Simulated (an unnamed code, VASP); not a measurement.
# WS2 (Tungstenite): VASP beside the unnamed code, part 2 of 2

Wanted: the spread between two codes on one cell, functional and k mesh. The cell is taken from a series of runs on this material, whose earlier steps may have relaxed, scaled, displaced or heated it; both programs get it as it stands.

VASP 6.6.1 and the unnamed code.

So far: The starting structure; VASP: G0W0 gap, HSE06.

### Step 3. The unnamed code: G0W0 gap, HSE06

Level of this step: the unnamed code beside VASP: G0W0 on Kohn-Sham DFT, plane waves, HSE06 (unnamed code).

The unnamed code runs on its PAW soft_1 files.

The same cell, functional and mesh now go to the unnamed code, which takes its cutoff from its data sets.

File input.yaml:

```yaml
crystal:
  lattice:
    - [3.1532, 0.0, 0.0]
    - [-1.5766, 2.7307513032, 0.0]
    - [0.0, 0.0, 12.323]
  atoms:
    - { symbol: W, position: [0.3333333333, 0.6666666667, 0.25] }
    - { symbol: W, position: [0.6666666667, 0.3333333333, 0.75] }
    - { symbol: S, position: [0.3333333333, 0.6666666667, 0.6225] }
    - { symbol: S, position: [0.6666666667, 0.3333333333, 0.1225] }
    - { symbol: S, position: [0.3333333333, 0.6666666667, 0.8775] }
    - { symbol: S, position: [0.6666666667, 0.3333333333, 0.3775] }
kpoints:
  mp_grid: { grid: [6, 6, 2] }
hamiltonian:
  xc: hse06
  pseudopotentials: { kind: paw, paw: { folder: soft_1 } }
scf:
  occupations: { method: fixed }
gw:
  n_empty_bands: 240
  ecut_chi: 100
  qp_bands: [v2, c2]
  qp_kpoints: band_edges
  screening: { model: contour_deformation }
```

The run is started by

```console
$ dft run input.yaml --threads 3 --pin off --max-ram 92160MiB --backend cuda --events-out ev --progress --plain --runs-dir out --devices 1 --max-vram 13GiB
```

Numbers of over 12 decimals in the logs are rounded to 6 here.

Output:

```text
GPUs: using 1 of 1 available (devices: 1).
Engine: dft, x86_64-unknown-linux-gnu
Pseudopotentials: kind: paw
Pseudopotential: W, paw, valence charge 14, recommended cutoff 420 eV (normal), soft_1/W.paw
Pseudopotential: S, paw, valence charge 6, recommended cutoff 420 eV (normal), soft_1/S.paw
Functional definition: HSE06
  parameter a = 0.25
  parameter omega = 0.11/bohr
  exchange = pbe_x - a*pbe_x_sr(omega) + a*exact_x_sr(omega)
  correlation = pbe_c
davidson cushion auto → on  (no smearing: the cushion is to keep the highest requested band from converging to the state above it; pin scf.eigensolver.cushion to override)
device memory: the entry about to start is reckoned to put 1.1 GiB on a device that reports 62.4 GiB free (of which the cap on the GPU budget leaves the run 13.0 GiB)
GPU FFT provider: cuFFT
GPU libraries: cuBLAS 13.8.2, cuFFT 12.4.0, cuSOLVER 12.3.4
Crystal: 6 atoms, lattice volume = 106.108 Å³
Basis set: ecut = 420 eV, 2057 PW (Γ)
Bands: 32, of which v1, the nominal top of the filled ones, is band 26 counted from 1 (25 counted from 0)
Symmetry: 24 space group operations
Space group: P63/mmc (ITA 194), of the structure as read, at distance tolerance 4.7e-5 Å
k-points: 14 of 72
Non-local potential: W, projectors of the file, l = 0: 3, l = 1: 2, l = 2: 2, l = 3: 1
Non-local potential: S, projectors of the file, l = 0: 2, l = 1: 2, l = 2: 1
PAW form: soft (Blöchl's): semilocal exchange-correlation on the pseudo side does not see the compensation charge
PAW frozen core: W, regenerated for the run's functional, and the local potential with it (the file was generated under x = pbe(κ = 0.804, μ = 0.219515), c = pbe(β = 0.066725))
PAW frozen core: S, regenerated for the run's functional, and the local potential with it (the file was generated under x = pbe(κ = 0.804, μ = 0.219515), c = pbe(β = 0.066725))
PAW one-centre angular grid: W, 590 points (default); XC on 64 Gauss nodes
PAW one-centre angular grid: S, 110 points (default); XC on 64 Gauss nodes
Initial density: superposition of atomic densities (chi_scale 0.1, normalization cell, long waves kept (reshape's long-wave potential 0.03 eV rms))
Initial wavefunctions: pseudopotential atomic-orbital guess
GPU buffer pool allocated for 51840 grid points (all kernels)
GPU transforms: local potential and band sums: pruned to the plane-wave sphere, on 24×24×90
Functional: x = pbe(κ = 0.804, μ = 0.219515), c = pbe(β = 0.066725), warm-up for x = pbe(κ = 0.804, μ = 0.219515) + 0.25 (exact − pbe) at short range (hse, ω = 0.207870 Å⁻¹), c = pbe(β = 0.066725); HSE06 as pw.x's `hse` composes it (authors' and Libxc's form: `xc: wpbeh`)
SCF iter   1: F=—  HF=-24385.685609 eV  |F-HF|=—  |Δ(HF+E_count)|=         —  Δρ=4.26e-2  dr2=2.84e0  ethr=1.00e-1  ⟨swp⟩=3.9  Hψ=1368  notcnv=0
preconditioner: auto → none  [insulator: Δε(μ)=0.938 eV  Ē_g=8.665 eV  n_scr=26 (ndim 8)  ℏωp=21.6 eV  f_vac=0.001]
SCF iter   2: F=—  HF=-24385.151976 eV  |F-HF|=—  |Δ(HF+E_count)|=   5.34e-1  Δρ=2.37e-2  dr2=1.44e0  ethr=5.47e-3  ⟨swp⟩=3.9  Hψ=1294  notcnv=0  defer=2
SCF iter   3: F=—  HF=-24385.137693 eV  |F-HF|=—  |Δ(HF+E_count)|=   1.43e-2  Δρ=2.07e-2  dr2=1.36e0  ethr=2.76e-3  ⟨swp⟩=3.9  Hψ=1203  notcnv=0  defer=1
iter 4 solved again at ethr=1.42e-4 eV; its pass at ethr=2.62e-3 eV (dr2=7.41e-2 eV) is discarded
SCF iter   4: F=—  HF=-24384.932091 eV  |F-HF|=—  |Δ(HF+E_count)|=   2.06e-1  Δρ=7.85e-3  dr2=7.09e-2  ethr=1.42e-4  ⟨swp⟩=2.9  Hψ=2073  notcnv=0
SCF iter   5: F=—  HF=-24384.923378 eV  |F-HF|=—  |Δ(HF+E_count)|=   8.71e-3  Δρ=1.38e-3  dr2=1.33e-3  ethr=1.36e-4  ⟨swp⟩=2.9  Hψ=1029  notcnv=0
SCF iter   6: F=-24384.923614 eV  HF=-24384.923621 eV  |F-HF|=7.19e-6  |Δ(HF+E_count)|=   2.43e-4  Δρ=2.21e-4  dr2=3.29e-5  ethr=2.56e-6  ⟨swp⟩=4.0  Hψ=1334  notcnv=0
SCF 1 stopped early in 6 iterations: F = -24384.923614 eV  dr2 = 3.29e-5
  greatest PAW one-centre occupation: 0.999 electrons in one spin orbital (limit 2), on the W atom at site 1 (counted from 0), in its partial waves of l = 0
device memory: the entry about to start is reckoned to put 1.7 GiB (of the 1.8 GiB reckoned in all, the device holds 0.1 GiB already) on a device that reports 61.7 GiB free (of which the cap on the GPU budget leaves the run 12.9 GiB)
GPU FFT provider: cuFFT
GPU libraries: cuBLAS 13.8.2, cuFFT 12.4.0, cuSOLVER 12.3.4
Initial density: handed on by an earlier stage of this run
Initial wavefunctions: those handed on with the density
GPU buffer pool allocated for 51840 grid points (all kernels)
GPU transforms: local potential and band sums: pruned to the plane-wave sphere, on 24×24×90
Functional: x = pbe(κ = 0.804, μ = 0.219515) + 0.25 (exact − pbe) at short range (hse, ω = 0.207870 Å⁻¹), c = pbe(β = 0.066725); HSE06 as pw.x's `hse` composes it (authors' and Libxc's form: `xc: wpbeh`)
[...]
Frozen-core exchange: fock
SCF iter   1: F=—  HF=-24388.911255 eV  |F-HF|=—  |Δ(HF+E_count)|=         —  Δρ=5.39e-5  dr2=1.24e-6  ethr=3.04e-7  ⟨swp⟩=3.0  Hψ=1035  notcnv=0
preconditioner: auto → none  [insulator: Δε(μ)=1.501 eV  Ē_g=9.883 eV  n_scr=26 (ndim 8)  ℏωp=21.6 eV  f_vac=0.014]
SCF iter   2: F=—  HF=-24388.911256 eV  |F-HF|=—  |Δ(HF+E_count)|=   5.83e-7  Δρ=2.93e-5  dr2=3.74e-7  ethr=2.11e-9  ⟨swp⟩=3.9  Hψ=1308  notcnv=0
[...]
Exchange-term sweep: 11 of 14 (spin, k) points
Exchange-term sweep: 12 of 14 (spin, k) points
Exchange-term sweep: 13 of 14 (spin, k) points
Exchange-term sweep: 14 of 14 (spin, k) points
G₀W₀ screening: q 1/14
[... further progress lines ...]
hybrid SCF converged: 2 outer / 9 inner (+6 warm-up), last move |dexx| = 1.48e-6 eV, tail = 1.22e-7 eV
Stability not checked: this state was not tested for a lower state beside it, because the functional holds exact exchange (a hybrid, or Hartree-Fock), whose exchange loop this test does not read (fock_operator; see scf.lower_state_search)
Free energy (F): -24388.911256 eV
Frozen-core exchange: fock
Harris-Foulkes:  -24388.911256 eV  (|F-HF|=2.82e-8)
Internal energy: -24388.911256 eV  (E = F + TS)
E sigma→0 (E₀):  -24388.911256 eV
Fermi energy:    11.395866 eV
--- Per-component energies (eV) ---
  E_band       = -461.655218
  E_kinetic    = 1265.434943
  E_local      = -3384.392446  (includes V_loc(G=0)·N_el)
  E_nonlocal   = 89.962225
  E_hartree    = 1404.190486
  E_xc         = -713.134740
  E_vxc        = -635.194454  (∫ρ·V_xc dr)
  E_exx        = -126.756165  (= α·E_x^exact, valence–valence)
  E_paw        = -19643.230851  (= ΣΔE_a)
  E_vpaw       = -352.340946  (= ΣTr[D̂ρ^β])
  E_aug_tail   = 0.000306  (compensation charges beyond the density's cutoff)
  E_ewald      = -3274.764942
  E_core_change = -6.220072  (= ΣΔE_core)
  E_smearing   = -0.000000  (= −TS)
  E_closure    = -0.000000  (closes the sum)
  Σ components = -24388.911256   (vs F -24388.911256, Δ=0.00e0)
--- Band table (eV; the first three rows and the last of 14) ---
  k-point 0: bands = [... 22 lower, 8.9517, 9.5729, 10.0603, 11.3959, 14.4038, 14.4038, 14.4079]
  k-point 1: bands = [... 22 lower, 8.9207, 8.9207, 11.0268, 11.0268, 14.3896, 14.3896, 14.3896]
  k-point 2: bands = [... 22 lower, 8.7318, 9.6330, 9.9921, 10.4656, 13.5538, 14.0132, 14.2621]
  k-point 13: bands = [... 22 lower, 7.8144, 7.8144, 10.7081, 10.7081, 13.1661, 13.1661, 14.7102]
  guard bands above this table: 3 of the run's 32 bands. The solve was not asked for them (output.publish_guard_bands: true or output.eigenvalues: true publishes all)
--- G₀W₀: contour deformation, 7 samples at zero and on the imaginary axis and 1 off it, 72 q-points, 240 empty bands' worth ---
  eigenvalues of the whole cell's RPA ε∞ on this k-mesh (on a slab, of 1 + 4πα/V) = 4.9879, 11.2582, 11.2582; static W/v taken at q = 0 is 0.093452
  bands read: the sum over 266 bands ends inside a degenerate multiplet in 3 slots, whose members it reads at an even weight; the widest, k=1: bands 265 to 268 (counted from 1) at 2/4 each
  gw.qp_kpoints: band_edges: 10 of 14 stored k-points solved, in 1 pass; an edge of the gap read off the rows below is read off those points alone
    valence top: of the k-points left out ik 6 came nearest to being solved in a further pass, in band 26 (counted from 1, as in the quasiparticle table): it holds the edge there only if its correction is more favourable than any solved in that band by at least 1.697 eV; those differ by 0.083 eV
    conduction bottom: of the k-points left out ik 4 came nearest to being solved in a further pass, in band 27 (counted from 1, as in the quasiparticle table): it holds the edge there only if its correction is more favourable than any solved in that band by at least 0.749 eV; those differ by 0.117 eV
    ik  band        ε_KS         Σx   Σc(E_QP)       V_xc       Z   E_QP_lin       E_QP  E_QP is
     0    25     10.0603   -18.2844     1.0768   -17.3222  0.7787    10.1747    10.1749  root
     0    26     11.3959   -19.5032     0.6597   -18.9769  0.7836    11.5292    11.5294  root
     0    27     14.4038   -13.5858    -4.0908   -17.9139  0.7834    14.6418    14.6411  root
     0    28     14.4038   -13.5858    -4.0908   -17.9139  0.7834    14.6418    14.6411  root
     1    25     11.0268   -19.2025     0.8822   -18.4472  0.7836    11.1536    11.1538  root
     1    26     11.0268   -19.2025     0.8822   -18.4472  0.7836    11.1536    11.1538  root
     1    27     14.3896   -13.5662    -4.0501   -17.8471  0.7823    14.6210    14.6204  root
     1    28     14.3896   -13.5662    -4.0501   -17.8471  0.7823    14.6210    14.6204  root
     2    25      9.9921   -18.8460     1.1629   -17.8381  0.7776    10.1468    10.1471  root
     2    26     10.4656   -19.1733     1.0068   -18.3180  0.7809    10.6170    10.6172  root
     2    27     13.5538   -13.0901    -3.7560   -17.0105  0.7858    13.7185    13.7182  root
     2    28     14.0132   -13.9083    -3.8097   -17.9282  0.7778    14.2240    14.2234  root
     3    25     10.3752   -19.2002     1.1076   -18.2460  0.7805    10.5284    10.5287  root
     3    26     10.3752   -19.2002     1.1076   -18.2460  0.7805    10.5284    10.5287  root
     3    27     13.8647   -13.4377    -3.8586   -17.4766  0.7825    14.0455    14.0451  root
     3    28     13.8647   -13.4377    -3.8586   -17.4766  0.7825    14.0455    14.0451  root
     8    25      9.6719   -19.4510     1.3274   -18.3133  0.7751     9.8612     9.8616  root
     8    26      9.6978   -19.4752     1.2991   -18.3731  0.7746     9.8944     9.8949  root
     8    27     12.8969   -12.7807    -3.5782   -16.5249  0.7926    13.0632    13.0628  root
     8    28     13.8311   -13.9867    -3.9617   -18.1587  0.7802    14.0419    14.0414  root
     9    25      9.6911   -19.4718     1.3120   -18.3528  0.7749     9.8836     9.8841  root
     9    26      9.6911   -19.4718     1.3120   -18.3528  0.7749     9.8836     9.8841  root
     9    27     13.3336   -13.3030    -3.7403   -17.2314  0.7885    13.5221    13.5217  root
     9    28     13.3336   -13.3030    -3.7403   -17.2314  0.7885    13.5221    13.5217  root
[...]
12    25     10.6073   -18.5467     0.6651   -17.9869  0.7856    10.7126    10.7127  root
    12    26     10.8301   -19.0220     0.5967   -18.5515  0.7855    10.9562    10.9564  root
    12    27     13.1659   -15.5867    -3.6414   -19.5096  0.7840    13.4483    13.4475  root
    12    28     13.1659   -15.5867    -3.6414   -19.5096  0.7840    13.4483    13.4475  root
    13    25     10.7081   -18.7341     0.6278   -18.2201  0.7857    10.8218    10.8219  root
    13    26     10.7081   -18.7341     0.6278   -18.2201  0.7857    10.8218    10.8219  root
    13    27     13.1661   -15.5913    -3.6413   -19.5142  0.7839    13.4485    13.4477  root
    13    28     13.1661   -15.5913    -3.6413   -19.5142  0.7839    13.4485    13.4477  root
```

Wall time 50 s (1 × NVIDIA H100 80GB HBM3 (shared by up to 6 runs) with 3 threads of AMD EPYC 7R13 (Zen 3), shared host); peak memory 1.7 GiB.

### Step 4. Side by side

Known differences besides the potentials themselves: exact exchange at q = 0 is treated differently, which shows on coarse meshes; VASP keeps PBE cores, the unnamed code makes them for the functional; fixed occupations in the unnamed code, narrow Gaussian smearing in VASP; the cutoff is 420 eV in the unnamed code and 340 eV in VASP; the unnamed code integrates over frequency by contour deformation, VASP on a grid of NOMEGA points; the unnamed code's G0W0 levels solve the quasiparticle equation, VASP's are linearised. Total energies have different zeros and are not compared.

Compared:

| quantity | unnamed code | VASP | difference |
| --- | --- | --- | --- |
| G0W0 gap on the mesh (eV) | 1.53 | 1.62 | -0.08 |
| Kohn-Sham gap under it (eV) | 1.50 | 1.52 | -0.02 |

VASP's log warns that its frequency grid doesn't suit quasiparticle energies on this mesh.

### Step 5. What came out

```json
{
  "difference in G0W0 gap on the mesh (G0W0 gap, HSE06)": "-0.085 eV"
}
```

In words: The difference in G0W0 gap on the mesh is -0.085 eV (G0W0 gap, HSE06). Such differences can come from data sets, numerical settings and the points named under the comparisons, not from the functional's error against experiment.

### Rerun on a finer frequency grid

The input and log of the run discussed here aren't shown above.

Before these numbers are used, one warning in the log of VASP's G0W0 run needs an answer:

```text
 -----------------------------------------------------------------------------
|                                                                             |
|           W    W    AA    RRRRR   N    N  II  N    N   GGGG   !!!           |
|           W    W   A  A   R    R  NN   N  II  NN   N  G    G  !!!           |
|           W    W  A    A  R    R  N N  N  II  N N  N  G       !!!           |
|           W WW W  AAAAAA  RRRRR   N  N N  II  N  N N  G  GGG   !            |
|           WW  WW  A    A  R   R   N   NN  II  N   NN  G    G                |
|           W    W  A    A  R    R  N    N  II  N    N   GGGG   !!!           |
|                                                                             |
|     Automatic setting of frequency mesh for GW failed. Frequency mesh       |
|     properly not suitable for determining QP energies. Consider             |
|     increasing number of kpoints.                                           |
|                                                                             |
 -----------------------------------------------------------------------------
```

With NOMEGA = 64 and the range left to VASP, the grid reaches 248 eV, and near 10 eV its points lie 0.76 eV apart. Its first step, 0.86 eV, is too large beside a starting gap of 1.52 eV. The warning suggests more k points, but the grid itself can be refined on the same mesh. A coarse grid also brings a wide broadening, because the default CSHIFT goes as OMEGAMAX/NOMEGA, and that shifts the quasiparticle levels.

The rerun takes more frequencies, sets the end of the grid's dense part (OMEGAMAX), and fixes CSHIFT so that grid and broadening can be tested one at a time. After a fresh ground state and empty bands, the GW step runs with these changes:

```diff
-NOMEGA = 64
+NOMEGA = 384
+MAXMEM = 1400
+OMEGAMAX = 30
+CSHIFT = 0.2
```

MAXMEM only caps each rank's memory. Started by `mpirun -np 16 vasp_std`, it gives these band edges in OUTCAR:

```text
 k-point   1 :       0.0000    0.0000    0.0000
  band No.  KS-energies  QP-energies   sigma(KS)   V_xc(KS)     V^pw_x(r,r')   Z            occupation Imag(sigma)
    ...
     26       7.5162       7.6908     -15.2560     -15.4778     -16.0064       0.7870       2.0000       0.0133
    ...
 k-point   5 :       0.1667    0.1667    0.0000
  band No.  KS-energies  QP-energies   sigma(KS)   V_xc(KS)     V^pw_x(r,r')   Z            occupation Imag(sigma)
    ...
     27       9.0385       9.2218     -13.3224     -13.5527      -9.8148       0.7960       0.0000      -0.0326
```

All runs of the test:

| run | NOMEGA | OMEGAMAX (eV) | CSHIFT (eV) | spacing near 10 eV (eV) | grid warning | gap (eV) |
| --- | --- | --- | --- | --- | --- | --- |
| first run | 64 | default | default | 0.76 | yes | 1.618 |
| the same again | 64 | default | default | 0.76 | yes | 1.618 |
| test | 192 | 30 | 0.4 | 0.30 | no | 1.542 |
| test | 192 | 30 | 0.2 | 0.30 | no | 1.534 |
| rerun | 384 | 30 | 0.2 | 0.15 | no | 1.531 |

Doubling the grid from 192 to 384 points moves the gap by 3 meV, and the warning is gone. Halving the broadening from 0.4 to 0.2 eV moves it by 8 meV. So the frequency integration is now good to about 0.02 eV. The first run was on 8 MPI ranks of Intel Xeon Platinum 8488C (Sapphire Rapids), shared host. The new runs used another build of VASP 6.6.1, on 16 MPI ranks of AMD EPYC (Zen 3) in a virtual machine, shared host.

The quasiparticle gap on this mesh is 1.53 eV, not 1.62 eV: the first grid put it 0.09 eV (6 %) too high. The GW correction to the starting gap is +0.01 eV in place of +0.10 eV. Anything else that rests on VASP's first quasiparticle levels still carries the first grid's error. Convergence in the bands, the response cutoff and the k mesh is a separate matter, which this test doesn't settle.

Beside the unnamed code, whose run is unchanged:

| quantity (eV) | unnamed code | VASP, first | VASP, rerun | difference, first | difference, rerun |
| --- | --- | --- | --- | --- | --- |
| G0W0 gap | 1.53 | 1.62 | 1.53 | -0.08 | 0.00 |

The two programs' G0W0 gaps were 0.08 eV apart, and now agree to 0.01 eV. Most of the first difference came from VASP's frequency grid.

[Lines on the potential files, build, host, timing and source positions are cut from VASP's logs without a mark.]

[Logs are printed without paths, hosts, clocks, repeated set-up lines and the standing remarks that a program may print on its own settings, such as how far it seeks lower states.]

[Hosts, paths, dates, database ids (printed as entryN), source tags and the programs' standing remarks are cut or masked in the printed files.]

[VASP runs that did not converge can be left out without a line of their own.]
